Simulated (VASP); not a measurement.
# G0W0 gap of GaN against strain, part 3 of 4

How does the quasiparticle gap of GaN follow strain, and does the starting functional get the slope right? The cell is of the zinc-blende type, one of the forms listed for this formula. The start is a computed cell from the Materials Project.

VASP 6.6.1, plane waves and PAW; the level of theory is named at each step.

So far, quasiparticle gap on the mesh (eV): step 4 (G0W0) 2.87. Also gap on the k-mesh (eV): step 3 (empty bands) 1.72; step 5 (ground state of a strained cell, scale 0.94) 2.12.

## (7) G0W0, scale 0.94

This step: G0W0 on PBE; plane waves and PAW (Ga_d_GW, N_GW) (VASP 6.6.1).

G0W0 on the strained cell, with unchanged settings.

INCAR

```
SYSTEM = GaN
PREC = Accurate
ENCUT = 450
ISMEAR = 0
SIGMA = 0.01
LREAL = .FALSE.
GGA = PE
NBANDS = 96
ALGO = EVGW0
NELMGW = 1
ENCUTGW = 150
NOMEGA = 48
PRECFOCK = Fast
NBANDSGW = 24
LWAVE = .FALSE.
LCHARG = .FALSE.
```

POSCAR

```
GaN
1.0
    0.0000000000      2.2074978911      2.2074978911
    2.2074978911      0.0000000000      2.2074978911
    2.2074978911      2.2074978911      0.0000000000
Ga N
1 1
Direct
    0.0000000000      0.0000000000      0.0000000000
    0.2500000000      0.2500000000      0.2500000000
```

KPOINTS

```
Automatic mesh
0
Gamma
6 6 6
0 0 0
```

PAW data sets: Ga_d_GW and N_GW (PBE family, release 64).

Command:

```console
$ mpirun -np 8 vasp_std
```

Log:

```text
[banner, memory and clock lines left out]
running    8 mpi-ranks, on    1 nodes
[...]
[... a notice as in an earlier step ...]

 [... a notice as in an earlier step ...]

 LDA part: xc-table for (Slater+PW92), standard interpolation
 found WAVECAR, reading the header
 POSCAR, INCAR and KPOINTS ok, starting setup
[...]
reading WAVECAR
 the WAVECAR file was read successfully
 initial charge from wavefunction
 available memory per node:     33.88 GB, setting MAXMEM to     34689

 The Fermi energy was updated, please check that it is located mid-gap
 values below the HOMO (VB) or above the LUMO (CB) will cause erroneous energies
 E-fermi :   6.8445

 calculate exact exchange contribution
 the WAVEDER file was read successfully
energies w=
    0.000    0.000    0.782    0.000    1.562    0.000    2.335    0.000
    3.099    0.000    3.852    0.000    4.593    0.000    5.321    0.000
    6.035    0.000    6.736    0.000    7.424    0.000    8.102    0.000
[...]
total number of BLAS operations        611.61 Gflops
NQ=  12   -0.3333    0.3333    0.0000,
|.........|.........|.........|.........|.........|.........|.........|.........
[... 3 lines left out ...]
|.........|.........|.........|.........|.........|.........|.........|.........
 performed      10907000 updates of chi_q(r,r)
 total number of BLAS operations        710.60 Gflops
NQ=  14    0.5000    0.3333    0.1667,
|.........|.........|.........|.........|.........|.........|.........|.........
 performed      12166000 updates of chi_q(r,r)
 total number of BLAS operations        794.07 Gflops
NQ=  15   -0.3333    0.3333    0.1667,
|.........|.........|.........|.........|.........|.........|.........|.........
 performed      13352000 updates of chi_q(r,r)
 total number of BLAS operations        874.38 Gflops
NQ=  16   -0.3333    0.5000    0.1667,
|.........|.........|.........|.........|.........|.........|.........|.........
 performed      14330000 updates of chi_q(r,r)
 total number of BLAS operations        940.65 Gflops
 resolving degeneracies of screened two electron integrals

 calculate QP shifts <psi_nk| G(iteration)W_0 |psi_nk>: iteration 1
 entering main loop
```

The job ended after 49 s (8 MPI ranks of Intel Xeon 6975P-C (Granite Rapids), shared host; peak memory 1.4 GiB).

Parts of OUTCAR (step 7):

```text
 QP shifts <psi_nk| G(iteration)W_0 |psi_nk>: iteration 1
 for sc-GW calculations column KS-energies equals QP-energies in previous step
 and V_xc(KS)=  KS-energies - (<T + V_ion + V_H > + <T+V_H+V_ion>^1  + <V_x>^1)
 k-point   1 :       0.0000    0.0000    0.0000
  band No.  KS-energies  QP-energies   sigma(KS)   V_xc(KS)     V^pw_x(r,r')   Z            occupation Imag(sigma)
    ...
      6      -7.4010     -10.4599     -25.9200     -21.8051     -35.1784       0.7433       2.0000       0.1875
      7       5.7859       5.1706     -18.7978     -18.0044     -21.7538       0.7754       2.0000       0.0933
      8       5.7859       5.1706     -18.7978     -18.0044     -21.7538       0.7754       2.0000       0.0933
      9       5.7859       5.1706     -18.7978     -18.0044     -21.7538       0.7754       2.0000       0.0933
     10       7.9030       8.5490     -12.7304     -13.5319      -9.0451       0.8059       0.0000      -0.0613
     11      16.4638      17.2287     -10.6992     -11.6525      -5.5133       0.8023       0.0000      -0.1278
     12      16.4638      17.2287     -10.6992     -11.6525      -5.5133       0.8023       0.0000      -0.1278
     13      16.4638      17.2287     -10.6992     -11.6525      -5.5133       0.8023       0.0000      -0.1278
    ...

[... 2 parts as in an earlier step ...]

[... 1 further part left out ...]
[key lines of the parts left out:]
E-fermi :   6.8445
```

The gap is now 3.378 eV, +509 meV against the unstrained cell. Spin-orbit coupling is left out.

## (8) Ground state of a strained cell, scale 0.97

This step: PBE; plane waves and PAW (Ga_d_GW, N_GW) (VASP 6.6.1).

The volume is scaled by 0.97, at the same cutoff, mesh and band count, and the chain is run again.

INCAR

```
SYSTEM = GaN
PREC = Accurate
ENCUT = 450
EDIFF = 1E-08
NELM = 100
ISMEAR = 0
SIGMA = 0.01
LREAL = .FALSE.
ALGO = Normal
GGA = PE
NBANDS = 15
LORBIT = 11
LWAVE = .TRUE.
LCHARG = .FALSE.
KPAR = 8
```

POSCAR

```
GaN
1.0
    0.0000000000      2.2307364187      2.2307364187
    2.2307364187      0.0000000000      2.2307364187
    2.2307364187      2.2307364187      0.0000000000
Ga N
1 1
Direct
    0.0000000000      0.0000000000      0.0000000000
    0.2500000000      0.2500000000      0.2500000000
```

KPOINTS is that of step 7.

Command:

```console
$ mpirun -np 8 vasp_std
```

Log:

```text
[... set-up lines as in an earlier step ...]
 entering main loop
       N       E                     dE             d eps       ncg     rms          rms(c)
DAV:   1     0.121272570092E+03    0.12127E+03   -0.10552E+04   520   0.178E+03
DAV:   2    -0.659681632113E+01   -0.12787E+03   -0.12186E+03   536   0.360E+02
DAV:   3    -0.140143483950E+02   -0.74175E+01   -0.73734E+01   599   0.999E+01
DAV:   4    -0.141413977781E+02   -0.12705E+00   -0.12703E+00   599   0.148E+01
[...]
DAV:  12    -0.120887429422E+02   -0.16345E-05   -0.81665E-06   529   0.327E-02    0.324E-03
DAV:  13    -0.120887427664E+02    0.17576E-06   -0.53854E-07   756   0.102E-02    0.357E-04
DAV:  14    -0.120887427722E+02   -0.57662E-08   -0.19203E-08   468   0.213E-03
   1 F= -.12088743E+02 E0= -.12088743E+02  d E =-.252965E-13
 writing wavefunctions
```

Wall time 1.6 s (8 MPI ranks); peak memory 1.1 GiB; 6.7 s of CPU time.

OUTCAR, selected parts (step 8):

```text
  Total        1.3330047      1.3330047      1.3330047      0.0000000      0.0000000      0.0000000
  in kB       96.1983205     96.1983205     96.1983205      0.0000000      0.0000000      0.0000000
  external PRESSURE =      96.1983205 kB  Pullay stress =       0.0000000 kB

 POSITION                                       TOTAL-FORCE (eV/Angst)
 -----------------------------------------------------------------------------------
      0.00000      0.00000      0.00000        -0.000000      0.000000      0.000000
      1.11537      1.11537      1.11537         0.000000     -0.000000     -0.000000
 -----------------------------------------------------------------------------------
    total drift:                                0.000014      0.000014      0.000015

  FREE ENERGIE OF THE ION-ELECTRON SYSTEM (eV)
  ---------------------------------------------------
  free  energy   TOTEN  =       -12.0887427722 eV

  energy  without entropy=      -12.0887427722  energy(sigma->0) =      -12.08874277

[... 1 part as in an earlier step ...]

[... 2 further parts left out ...]
[key lines of the parts left out:]
E-fermi :   5.4737
```

The run ends at a pressure of 9.62 GPa.

## (9) Empty bands, scale 0.97

The empty bands are made again, for the run that follows.

INCAR

```
SYSTEM = GaN
PREC = Accurate
ENCUT = 450
ISMEAR = 0
SIGMA = 0.01
LREAL = .FALSE.
GGA = PE
NBANDS = 96
ALGO = Exact
NELM = 1
LWAVE = .TRUE.
LCHARG = .FALSE.
LOPTICS = .TRUE.
NEDOS = 1000
CSHIFT = 0.1
```

POSCAR is that of step 8.

KPOINTS is that of step 8.

Command:

```console
$ mpirun -np 8 vasp_std
```

Log:

```text
[... set-up lines as in an earlier step ...]
 entering main loop
       N       E                     dE             d eps       ncg     rms          rms(c)
DIA:   1    -0.120887427893E+02   -0.12089E+02    0.00000E+00     0   0.000E+00
   1 F= -.12088743E+02 E0= -.12088743E+02  d E =-.575823E-41
 writing wavefunctions
 optical routines
 imaginary and real dielectric function
 recalculating local potential from charge density
 direction            1
 direction            2
 direction            3
```

Run time: 2 s. Hardware: 8 MPI ranks; peak memory 0.92 GiB.

From OUTCAR (step 9):

```text
  Total        1.3326092      1.3326092      1.3326092      0.0000000      0.0000000      0.0000000
  in kB       96.1697823     96.1697823     96.1697823      0.0000000      0.0000000      0.0000000
  external PRESSURE =      96.1697823 kB  Pullay stress =       0.0000000 kB

 POSITION                                       TOTAL-FORCE (eV/Angst)
 -----------------------------------------------------------------------------------
      0.00000      0.00000      0.00000         0.000000     -0.000000     -0.000000
      1.11537      1.11537      1.11537        -0.000000      0.000000      0.000000
 -----------------------------------------------------------------------------------
    total drift:                                0.000014      0.000014      0.000015

  FREE ENERGIE OF THE ION-ELECTRON SYSTEM (eV)
  ---------------------------------------------------
  free  energy   TOTEN  =       -12.0887427893 eV

  energy  without entropy=      -12.0887427893  energy(sigma->0) =      -12.08874279

[... 2 parts as in an earlier step ...]

[... 1 further part left out ...]
[key lines of the parts left out:]
E-fermi :   5.5194
```

## (10) G0W0, scale 0.97

This step: G0W0 on PBE; plane waves and PAW (Ga_d_GW, N_GW) (VASP 6.6.1).

INCAR

```
SYSTEM = GaN
PREC = Accurate
ENCUT = 450
ISMEAR = 0
SIGMA = 0.01
LREAL = .FALSE.
GGA = PE
NBANDS = 96
ALGO = EVGW0
NELMGW = 1
ENCUTGW = 150
NOMEGA = 48
PRECFOCK = Fast
NBANDSGW = 24
LWAVE = .FALSE.
LCHARG = .FALSE.
```

POSCAR is that of step 9.

KPOINTS is that of step 9.

Command:

```console
$ mpirun -np 8 vasp_std
```

Log:

```text
[banner, memory and clock lines left out]
running    8 mpi-ranks, on    1 nodes
[...]
[... a notice as in an earlier step ...]

 [... a notice as in an earlier step ...]

 LDA part: xc-table for (Slater+PW92), standard interpolation
 found WAVECAR, reading the header
 POSCAR, INCAR and KPOINTS ok, starting setup
[...]
reading WAVECAR
 the WAVECAR file was read successfully
 initial charge from wavefunction
 available memory per node:     33.55 GB, setting MAXMEM to     34351

 The Fermi energy was updated, please check that it is located mid-gap
 values below the HOMO (VB) or above the LUMO (CB) will cause erroneous energies
 E-fermi :   6.3870

 calculate exact exchange contribution
 the WAVEDER file was read successfully
energies w=
    0.000    0.000    0.767    0.000    1.531    0.000    2.289    0.000
    3.039    0.000    3.777    0.000    4.504    0.000    5.218    0.000
    5.918    0.000    6.605    0.000    7.281    0.000    7.945    0.000
[...]
total number of BLAS operations        625.20 Gflops
NQ=  12   -0.3333    0.3333    0.0000,
|.........|.........|.........|.........|.........|.........|.........|.........
 performed      10357000 updates of chi_q(r,r)
 total number of BLAS operations        689.74 Gflops
NQ=  13    0.5000    0.5000    0.0000,
|.........|.........|.........|.........|.........|.........|.........|.........
 performed      10907000 updates of chi_q(r,r)
 total number of BLAS operations        726.99 Gflops
NQ=  14    0.5000    0.3333    0.1667,
|.........|.........|.........|.........|.........|.........|.........|.........
 performed      12166000 updates of chi_q(r,r)
 total number of BLAS operations        810.46 Gflops
NQ=  15   -0.3333    0.3333    0.1667,
|.........|.........|.........|.........|.........|.........|.........|.........
 performed      13352000 updates of chi_q(r,r)
 total number of BLAS operations        894.30 Gflops
NQ=  16   -0.3333    0.5000    0.1667,
|.........|.........|.........|.........|.........|.........|.........|.........
 performed      14330000 updates of chi_q(r,r)
 total number of BLAS operations        969.50 Gflops
 resolving degeneracies of screened two electron integrals

 calculate QP shifts <psi_nk| G(iteration)W_0 |psi_nk>: iteration 1
 entering main loop
```

The job ended after 49 s (8 MPI ranks; peak memory 1.5 GiB; 5.1 min of CPU time).

From OUTCAR (step 10):

```text
 QP shifts <psi_nk| G(iteration)W_0 |psi_nk>: iteration 1
 for sc-GW calculations column KS-energies equals QP-energies in previous step
 and V_xc(KS)=  KS-energies - (<T + V_ion + V_H > + <T+V_H+V_ion>^1  + <V_x>^1)
 k-point   1 :       0.0000    0.0000    0.0000
  band No.  KS-energies  QP-energies   sigma(KS)   V_xc(KS)     V^pw_x(r,r')   Z            occupation Imag(sigma)
    ...
      6      -7.7468     -10.7782     -25.9103     -21.8061     -35.1823       0.7386       2.0000       0.1901
      7       5.4270       4.8473     -18.6174     -17.8647     -21.5419       0.7701       2.0000       0.0947
      8       5.4270       4.8473     -18.6174     -17.8647     -21.5419       0.7701       2.0000       0.0947
      9       5.4270       4.8473     -18.6174     -17.8647     -21.5419       0.7701       2.0000       0.0947
     10       7.3471       7.9707     -12.6668     -13.4436      -9.0674       0.8028       0.0000      -0.0618
     11      15.9117      16.6452     -10.6191     -11.5381      -5.4400       0.7981       0.0000      -0.1324
     12      15.9117      16.6452     -10.6191     -11.5381      -5.4400       0.7981       0.0000      -0.1324
     13      15.9117      16.6452     -10.6191     -11.5381      -5.4400       0.7981       0.0000      -0.1324
    ...

[... 2 parts as in an earlier step ...]

[... 1 further part left out ...]
[key lines of the parts left out:]
E-fermi :   6.3870
```

The gap is now 3.123 eV, +254 meV against the unstrained cell. Spin-orbit coupling is left out.

## (11) Ground state of a strained cell, scale 1.03

This step: PBE; plane waves and PAW (Ga_d_GW, N_GW) (VASP 6.6.1).

The volume is scaled by 1.03, at the same cutoff, mesh and band count, and the chain is run again.

INCAR

```
SYSTEM = GaN
PREC = Accurate
ENCUT = 450
EDIFF = 1E-08
NELM = 100
ISMEAR = 0
SIGMA = 0.01
LREAL = .FALSE.
ALGO = Normal
GGA = PE
NBANDS = 15
LORBIT = 11
LWAVE = .TRUE.
LCHARG = .FALSE.
KPAR = 8
```

POSCAR

```
GaN
1.0
    0.0000000000      2.2758139458      2.2758139458
    2.2758139458      0.0000000000      2.2758139458
    2.2758139458      2.2758139458      0.0000000000
Ga N
1 1
Direct
    0.0000000000      0.0000000000      0.0000000000
    0.2500000000      0.2500000000      0.2500000000
```

KPOINTS is that of step 10.

Command:

```console
$ mpirun -np 8 vasp_std
```

Log:

```text
[... set-up lines as in an earlier step ...]
 entering main loop
       N       E                     dE             d eps       ncg     rms          rms(c)
DAV:   1     0.106646383837E+03    0.10665E+03   -0.10570E+04   552   0.174E+03
DAV:   2    -0.724873072275E+01   -0.11390E+03   -0.10802E+03   522   0.341E+02
DAV:   3    -0.139824538934E+02   -0.67337E+01   -0.66996E+01   585   0.946E+01
DAV:   4    -0.140941584821E+02   -0.11170E+00   -0.11169E+00   557   0.136E+01
[...]
DAV:  12    -0.121359956822E+02   -0.14941E-05   -0.67952E-06   536   0.330E-02    0.260E-03
DAV:  13    -0.121359955631E+02    0.11913E-06   -0.46434E-07   711   0.899E-03    0.338E-04
DAV:  14    -0.121359955713E+02   -0.82059E-08   -0.15645E-08   494   0.207E-03
   1 F= -.12135996E+02 E0= -.12135996E+02  d E =-.162238E-78
 writing wavefunctions
```

Wall time 1.6 s (8 MPI ranks); peak memory 1.1 GiB.

OUTCAR, selected parts (step 11):

```text
  Total       -0.2634978     -0.2634978     -0.2634978      0.0000000     -0.0000000      0.0000000
  in kB      -17.9080095    -17.9080095    -17.9080095      0.0000000     -0.0000000      0.0000000
  external PRESSURE =     -17.9080095 kB  Pullay stress =       0.0000000 kB

 POSITION                                       TOTAL-FORCE (eV/Angst)
 -----------------------------------------------------------------------------------
      0.00000      0.00000      0.00000        -0.000000      0.000000     -0.000000
      1.13791      1.13791      1.13791         0.000000     -0.000000      0.000000
 -----------------------------------------------------------------------------------
    total drift:                                0.000018      0.000018      0.000018

  FREE ENERGIE OF THE ION-ELECTRON SYSTEM (eV)
  ---------------------------------------------------
  free  energy   TOTEN  =       -12.1359955713 eV

  energy  without entropy=      -12.1359955713  energy(sigma->0) =      -12.13599557

[... 1 part as in an earlier step ...]

[... 2 further parts left out ...]
[key lines of the parts left out:]
E-fermi :   4.9202
```

The run ends at a pressure of -1.79 GPa.

## (12) Empty bands, scale 1.03

The empty bands are made again, for the run that follows.

INCAR

```
SYSTEM = GaN
PREC = Accurate
ENCUT = 450
ISMEAR = 0
SIGMA = 0.01
LREAL = .FALSE.
GGA = PE
NBANDS = 96
ALGO = Exact
NELM = 1
LWAVE = .TRUE.
LCHARG = .FALSE.
LOPTICS = .TRUE.
NEDOS = 1000
CSHIFT = 0.1
```

POSCAR is that of step 11.

KPOINTS is that of step 11.

Command:

```console
$ mpirun -np 8 vasp_std
```

Log:

```text
[... set-up lines as in an earlier step ...]
 entering main loop
       N       E                     dE             d eps       ncg     rms          rms(c)
DIA:   1    -0.121359955869E+02   -0.12136E+02    0.00000E+00     0   0.000E+00
   1 F= -.12135996E+02 E0= -.12135996E+02  d E =-.372538E-13
 writing wavefunctions
 optical routines
 imaginary and real dielectric function
 recalculating local potential from charge density
 direction            1
 direction            2
 direction            3
```

Wall time 2.2 s (8 MPI ranks); peak memory 0.95 GiB.

From OUTCAR (step 12):

```text
  Total       -0.2639171     -0.2639171     -0.2639171      0.0000000     -0.0000000      0.0000000
  in kB      -17.9365065    -17.9365065    -17.9365065      0.0000000     -0.0000000      0.0000000
  external PRESSURE =     -17.9365065 kB  Pullay stress =       0.0000000 kB

 POSITION                                       TOTAL-FORCE (eV/Angst)
 -----------------------------------------------------------------------------------
      0.00000      0.00000      0.00000         0.000000      0.000000     -0.000000
      1.13791      1.13791      1.13791        -0.000000     -0.000000      0.000000
 -----------------------------------------------------------------------------------
    total drift:                                0.000018      0.000018      0.000018

  FREE ENERGIE OF THE ION-ELECTRON SYSTEM (eV)
  ---------------------------------------------------
  free  energy   TOTEN  =       -12.1359955869 eV

  energy  without entropy=      -12.1359955869  energy(sigma->0) =      -12.13599559

[... 2 parts as in an earlier step ...]

[... 1 further part left out ...]
[key lines of the parts left out:]
E-fermi :   4.8354
```

## Correction: the frequency grid was too coarse

The input and log of the main run discussed here aren't shown above.

VASP gave no warning about it, but the frequency grid of the run of G0W0 on PBE for GaN with 96 bands and a gap of 2.379 eV is coarse. The input set NOMEGA = 48 and nothing else about the grid, which reaches 212 eV with a spacing of 0.49 eV near 10 eV. A coarse grid also brings a wide broadening, because the default CSHIFT goes as OMEGAMAX/NOMEGA, and that shifts the quasiparticle levels.

The cure is more frequencies, with the end of the grid's dense part (OMEGAMAX) set by hand. CSHIFT is fixed as well, or the broadening would change with every grid. After a fresh ground state and empty bands, the GW step runs with these changes:

```diff
-NOMEGA = 48
+NOMEGA = 384
+MAXMEM = 1400
+OMEGAMAX = 30
+CSHIFT = 0.2
```

MAXMEM only caps each rank's memory. Started by `mpirun -np 8 vasp_std`, it gives these band edges in OUTCAR:

```text
 k-point   1 :       0.0000    0.0000    0.0000
  band No.  KS-energies  QP-energies   sigma(KS)   V_xc(KS)     V^pw_x(r,r')   Z            occupation Imag(sigma)
    ...
      9       4.4991       4.0463     -18.0949     -17.4872     -20.9665       0.7452       2.0000       0.0304
     10       5.8443       6.3766     -12.5121     -13.1958      -9.1456       0.7785       0.0000      -0.0426
```

All runs of the test:

| run | NOMEGA | OMEGAMAX (eV) | CSHIFT (eV) | spacing near 10 eV (eV) | gap (eV) | wall time |
| --- | --- | --- | --- | --- | --- | --- |
| first run | 48 | default | default | 0.49 | 2.379 | 48 s |
| the same again | 48 | default | default | 0.49 | 2.379 | 72 s |
| test | 192 | 30 | 0.4 | 0.30 | 2.360 | 84 s |
| test | 192 | 30 | 0.2 | 0.30 | 2.329 | 82 s |
| rerun | 384 | 30 | 0.2 | 0.15 | 2.330 | 96 s |

Doubling the grid from 192 to 384 points moves the gap by 1 meV. Halving the broadening from 0.4 to 0.2 eV moves it by 31 meV. The rerun is thus converged in the frequency integration to about 0.03 eV. The first run was on 8 MPI ranks of Intel Xeon 6975P-C (Granite Rapids), shared host. The new runs used another build of VASP 6.6.1, on 8 MPI ranks of AMD EPYC (Zen 4) in a virtual machine, shared host.

Each of these GW runs was repeated in this way:

| run | first gap (eV) | rerun (eV) | change (eV) | NOMEGA | last doubling (eV) | wall time, on various hosts |
| --- | --- | --- | --- | --- | --- | --- |
| G0W0 on PBE, first cell vector 3.187 Å | 2.869 | 2.839 | -0.030 | 48 → 384 | 0.000 | 49 s (8 ranks) → 1.7 min (8 ranks) |
| G0W0 on PBE, first cell vector 3.122 Å (step 7) | 3.378 | 3.356 | -0.022 | 48 → 384 | 0.000 | 49 s (8 ranks) → 2.3 min (8 ranks) |
| G0W0 on PBE, first cell vector 3.155 Å (step 10) | 3.123 | 3.098 | -0.026 | 48 → 384 | 0.000 | 49 s (8 ranks) → 2.3 min (8 ranks) |
| G0W0 on PBE, first cell vector 3.249 Å | 2.379 | 2.330 | -0.049 | 48 → 384 | +0.001 | 48 s (8 ranks) → 96 s (8 ranks) |

The coarse grids put every gap too high, by 0.02 to 0.05 eV. The reruns' values replace them. Differences between these gaps change by up to 0.026 eV. Anything else that rests on VASP's first quasiparticle levels still carries the first grid's error. The reruns keep the bands, response cutoff and k mesh of the first, so they say nothing about convergence in those.

(Part 3 of 4 ends here.)

[Lines on the potential files, build, host, timing and source positions are cut from VASP's logs without a mark.]

[Logs are printed without paths, hosts, clocks, repeated set-up lines and the standing remarks that a program may print on its own settings, such as how far it seeks lower states.]

[Hosts, paths, dates, database ids (printed as entryN), source tags and the programs' standing remarks are cut or masked in the printed files.]

[Pressures printed for these runs are not shown converged in the cutoff: they can be off by several GPa and have the wrong sign.]

[In band tables of VASP the shares of atoms and orbitals are scaled to a sum of 1 inside the atoms' spheres.]
